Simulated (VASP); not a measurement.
**GaSb4: relaxation of cell and atoms with PBE**

The system is GaSb4.

```
Ga Sb
1.0
     4.48613    0.00000    0.00000
     0.00000    4.48613    0.00000
     0.00000    0.00000    7.34432
Ga Sb
1 4
Direct
  0.50000 0.50000 0.00000
  0.00000 0.50000 0.70447
  0.50000 0.00000 0.70447
  0.00000 0.50000 0.29553
  0.50000 0.00000 0.29553
```

The cell was generated, and may not be a known phase.

```json
{
  "Program": "VASP 6.6.1",
  "Task": "relaxation of cell and atoms",
  "Functional": "PBE",
  "Potentials or basis": "VASP PAW PBE potentials, release 64 (Ga_d, Sb)",
  "Cutoff": "600 eV",
  "k mesh": "4 × 4 × 4",
  "Occupations": "gaussian, width 0.1 eV",
  "Spin": "no spin polarisation",
  "Dipole correction": "no",
  "Further INCAR settings": "ALGO = Normal; EDIFF = 1e-06; IBRION = 2; EDIFFG = -0.04; NSW = 90; ISIF = 3"
}
```

- Relaxed volume: 29.65 Å³/atom
- Relaxed cell: a = 4.508 Å, b = 4.508 Å, c = 7.296 Å, α = 90.00°, β = 90.00°, γ = 90.00°
- Space group after relaxing (to 0.1 Å): P4/mmm (No. 123)
- Energy gained by relaxing: 0.5 meV/atom
- Ionic steps: 3
- Pressure after relaxing: 0.0 GPa
- Largest force after relaxing: 0.005 eV/Å

Forces on the atoms (eV/Å):
```
Ga   0.000  0.000  0.000
Sb   0.000  0.000  0.005
Sb   0.000  0.000  0.005
Sb   0.000  0.000 -0.005
Sb   0.000  0.000 -0.005
```

The path:
```csv
step,energy change (eV),largest force (eV/Å),pressure (GPa),volume (Å³)
1,0.0000,0.0040,0.06,147.81
2,-0.0017,0.0031,0.01,148.02
3,-0.0024,0.0052,-0.03,148.25
```

Final structure:
```yaml
crystal:
  lattice:
    - [4.50765, 0.00000, 0.00000]
    - [0.00000, 4.50765, 0.00000]
    - [0.00000, 0.00000, 7.29608]
  atoms:
    - { symbol: Ga, position: [0.50000, 0.50000, 0.00000] }
    - { symbol: Sb, position: [0.00000, 0.50000, 0.70452] }
    - { symbol: Sb, position: [0.50000, 0.00000, 0.70452] }
    - { symbol: Sb, position: [0.00000, 0.50000, 0.29548] }
    - { symbol: Sb, position: [0.50000, 0.00000, 0.29548] }
```

Levels at points of the mesh, in eV from the Fermi level:
```
           k point  band 14  band 15  band 16  band 17  band 18  band 19
(0.00, 0.00, 0.00)    -2.14    -1.14    -0.96    -0.22     1.65     1.65
(0.50, 0.00, 0.00)    -1.31    -0.95    -0.47    -0.23     0.06     0.34
(0.50, 0.50, 0.00)    -3.61    -3.61    -2.86     2.15     2.63     2.63
(0.00, 0.00, 0.50)    -2.76    -2.76    -0.11     1.17     1.73     2.60
(0.50, 0.00, 0.50)    -1.24    -1.20    -1.17    -1.06    -0.78    -0.20
(0.50, 0.50, 0.50)    -1.95    -1.95    -1.27    -0.70    -0.70     1.59
```

Run time: 55 s on 1 thread of Intel(R) Xeon(R) 6975P-C (Granite Rapids) (shared host), peak memory 0.31 GiB.

Caveat: the highest band isn't always empty, so the run may have too few bands; spin-orbit coupling is left out, which moves the levels of the heavy elements.

A closer look at the VASP input:

There is a warning in the output of the VASP run above:

```
Your highest band is occupied at some k-points! Unless you are
performing a calculation for an insulator or semiconductor, without
unoccupied bands, you have included TOO FEW BANDS!! Please increase
the parameter NBANDS in file INCAR to ensure that the highest band
is unoccupied at all k-points. It is always recommended to include
a few unoccupied bands to accelerate the convergence of
molecular-dynamics runs (even for insulators or semiconductors),
since the presence of unoccupied bands improves wavefunction
prediction and helps to suppress 'band-crossings'.
```

With 20 bands the highest one wasn't always empty. A run without an empty band can't tell whether further states should be occupied, and if they should, its results are off.

The run was repeated with this line in the INCAR, and nothing else changed:

```
NBANDS = 28
```

The warning no longer appears.

|  | first run | second run |
| --- | --- | --- |
| relaxed volume per atom (Å³) | 29.65 | 29.60 |
| relaxed length of the first cell vector (Å) | 4.508 | 4.497 |
| relaxed length of the third cell vector (Å) | 7.296 | 7.321 |

Here the values hardly move, which could only be known by checking.

Both runs used VASP 6.6.1, the later one in a build with local bug fixes. The second took 74 s on one core of an Intel Xeon Platinum 8259CL, on a shared host.

The calculation was launched with:

```sh
cat potpaw_PBE.64/Ga_d/POTCAR potpaw_PBE.64/Sb/POTCAR > POTCAR
mpirun -np 1 vasp_std > vasp.out
```
